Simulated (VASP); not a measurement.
LiSe4:

```
Li Se
1.0
     5.37752    0.00000    0.00000
     0.00000    5.37752    0.00000
     0.00000    0.00000    2.67302
Li Se
1 4
Cartesian
  2.6888 2.6888 1.3365
  1.3444 4.0331 0.0000
  1.3444 1.3444 0.0000
  4.0331 4.0331 0.0000
  4.0331 1.3444 0.0000
```

The cell was built by a generator and needn't be a form met in nature.

* Program: VASP 6.6.1
* Task: relaxation of cell and atoms
* Functional: PBE
* Dispersion: D3(BJ)
* Potentials or basis: VASP PAW PBE potentials, release 64 (Li_sv, Se)
* Cutoff: 600 eV
* k mesh: 4 × 4 × 6
* Occupations: gaussian, width 0.1 eV
* Spin: no spin polarisation

At the start: pressure 30.5 GPa; volume 15.46 Å³/atom.

Problem. Where does the relaxation end?

Solution. Over 22 steps the energy falls by 554.0 meV/atom and the volume is 21.74 Å³/atom (+40.6 %); space group P4/mmm (No. 123, to 0.05 Å).

The path:
```
step  energy change (eV)  largest force (eV/Å)  pressure (GPa)  volume (Å³)
   1              0.0000                1.4184           30.46        77.30
   2             -1.7109                0.1636           -6.71       114.93
   3             -1.9957                0.3016           -0.76       101.12
   4             -1.9960                0.2915           -1.13       101.72
   5             -2.1324                0.1269           -0.43       100.79
   6             -2.4535                0.6699            4.96        97.30
   7             -2.3558                1.0826            8.90        95.61
   8             -2.4554                0.7670            5.73        96.93
   9             -2.5031                0.8412            5.77        97.73
  10             -2.5384                0.8180            5.91        98.90
  11             -2.5089                0.9689            6.66       101.09
  12             -2.5465                0.8244            6.07        99.69
  13             -2.6338                0.6628            4.21       101.89
  14             -2.7454                0.3161           -0.04       108.12
  15             -2.7474                0.2767           -0.54       109.02
  16             -2.7474                0.2685           -0.65       109.21
  17             -2.7544                0.2306           -0.53       109.10
  18             -2.7676                0.1120           -0.14       108.78
  19             -2.7561                0.1460            0.88       108.10
  20             -2.7696                0.0456            0.11       108.59
  21             -2.7696                0.0409            0.12       108.58
  22             -2.7702                0.0270            0.00       108.71
```

Final structure:
```yaml
crystal:
  lattice:
    - [5.40715, 0.00000, 0.00000]
    - [0.00000, 5.40715, 0.00000]
    - [0.00000, 0.00000, 3.71823]
  atoms:
    - { symbol: Li, position: [0.50000, 0.50000, 0.50000] }
    - { symbol: Se, position: [0.24243, 0.75757, 0.00000] }
    - { symbol: Se, position: [0.24243, 0.24243, 0.00000] }
    - { symbol: Se, position: [0.75757, 0.75757, 0.00000] }
    - { symbol: Se, position: [0.75757, 0.24243, 0.00000] }
```

Caveat: the k mesh is coarse (spacing up to 0.39 Å⁻¹), so the values aren't converged; the cutoff is under 1.25 times the usual one of these potentials, so pressure, stress and relaxed cells hold a basis-set (Pulay) error; the volume moved by over 15 % at a fixed basis, so the end points are rough.

The PBE+D3(BJ) cell relaxation behind this (5 atoms in its input) took 23 min on one MPI rank of Intel Xeon Platinum 8259CL (Skylake/Cascade Lake). The command was `mpirun -np 1 vasp_std > vasp.out`. The host was shared with other jobs, which can slow a run.

A second look at the settings:

The output of the VASP run above holds a warning:

```
Your highest band is occupied at some k-points! Unless you are
performing a calculation for an insulator or semiconductor, without
unoccupied bands, you have included TOO FEW BANDS!! Please increase
the parameter NBANDS in file INCAR to ensure that the highest band
is unoccupied at all k-points. It is always recommended to include
a few unoccupied bands to accelerate the convergence of
molecular-dynamics runs (even for insulators or semiconductors),
since the presence of unoccupied bands improves wavefunction
prediction and helps to suppress 'band-crossings'.
```

With 17 bands the highest one wasn't always empty. A run without an empty band can't tell whether further states should be occupied, and if they should, its results are off.

So the calculation was run again with this line in the INCAR, and nothing else changed:

```
NBANDS = 24
```

The warning no longer appears.

|  | first run | second run |
| --- | --- | --- |
| relaxed volume per atom (Å³) | 21.74 | 21.74 |
| relaxed length of the first cell vector (Å) | 5.407 | 5.407 |
| relaxed length of the third cell vector (Å) | 3.718 | 3.718 |

Here the values hardly move, which could only be known by checking.

Both runs used VASP 6.6.1, the later one in a build with local bug fixes. The second took 17 min on one core of an Intel Xeon Platinum 8375C, on a shared host.
